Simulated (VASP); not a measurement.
Wanted: the native input for a VASP 6.6.1 run.

| Property | Result |
| --- | --- |
| Task | relaxation of cell and atoms |
| Functional | AM05 |
| Potentials or basis | VASP PAW PBE potentials, recommended |
| Cutoff | 600 eV |
| k mesh | 3 × 3 × 7 |
| Occupations | fermi-dirac, width 0.05 eV |
| Spin | no spin polarisation |
| Potential folders | Be Be, Al Al |

The structure of Be2Al5 lies in POSCAR:

```
Be2Al5
1.0
    6.4105600000      0.0000000000      0.0000000000
    0.0000000000      6.4105600000      0.0000000000
    0.0000000000      0.0000000000      2.6880600000
Be Al
2 5
Direct
    0.5000000000      0.0000000000      0.0000000000
    0.0000000000      0.5000000000      0.0000000000
    0.7906600000      0.7906600000      0.5000000000
    0.2093400000      0.2093400000      0.5000000000
    0.2093400000      0.7906600000      0.5000000000
    0.7906600000      0.2093400000      0.5000000000
    0.5000000000      0.5000000000      0.5000000000
```

These files were run (other wordings do the same):

INCAR

```
ALGO = Normal
EDIFF = 1E-6
EDIFFG = -0.02
ENCUT = 600
GGA = AM
IBRION = 2
ISIF = 3
ISMEAR = -1
LASPH = T
LCHARG = F
LREAL = F
LWAVE = F
NELM = 80
NSW = 60
PREC = Accurate
SIGMA = 0.05
```

KPOINTS

```
k-points
0
Gamma
  3 3 7
```

Potentials or basis: VASP PAW PBE potentials, recommended.

Run with:

```bash
$ cat potpaw_PBE.64/Be/POTCAR potpaw_PBE.64/Al/POTCAR > POTCAR
$ mpirun -np 1 vasp_std > vasp.out
```

It gave:

```
Relaxed volume               : 15.46 Å³/atom
Relaxed cell                 : a = 6.316 Å, b = 6.316 Å, c = 2.713 Å, α = 90.00°, β = 90.00°, γ = 90.00°
Space group after relaxing   : P4/mmm (No. 123)
Energy gained by relaxing    : 3.4 meV/atom
Ionic steps                  : 7
Pressure after relaxing      : 0.0 GPa
Largest force after relaxing : 0.005 eV/Å
```

Caveat: the PAW data sets were made with another functional, which shifts forces and pressure a little.

It took 53 s on 1 thread of Intel(R) Xeon(R) 6975P-C (Granite Rapids) (shared host), peak memory 0.25 GiB.

Checking the settings:

The output of the VASP run above holds a warning:

```
Your highest band is occupied at some k-points! Unless you are
performing a calculation for an insulator or semiconductor, without
unoccupied bands, you have included TOO FEW BANDS!! Please increase
the parameter NBANDS in file INCAR to ensure that the highest band
is unoccupied at all k-points. It is always recommended to include
a few unoccupied bands to accelerate the convergence of
molecular-dynamics runs (even for insulators or semiconductors),
since the presence of unoccupied bands improves wavefunction
prediction and helps to suppress 'band-crossings'.
```

With 13 bands the highest one wasn't always empty. A run without an empty band can't tell whether further states should be occupied, and if they should, its results are off.

So the calculation was run again with this line in the INCAR, and nothing else changed:

```
NBANDS = 19
```

The warning no longer appears.

|  | first run | second run |
| --- | --- | --- |
| relaxed volume per atom (Å³) | 15.46 | 15.46 |
| relaxed length of the first cell vector (Å) | 6.316 | 6.316 |
| relaxed length of the third cell vector (Å) | 2.713 | 2.713 |

Here the values hardly move, which could only be known by checking.

Both runs used VASP 6.6.1, the later one in a build with local bug fixes. The second took 92 s on one core of an Intel Xeon 6975P-C, on a shared host.
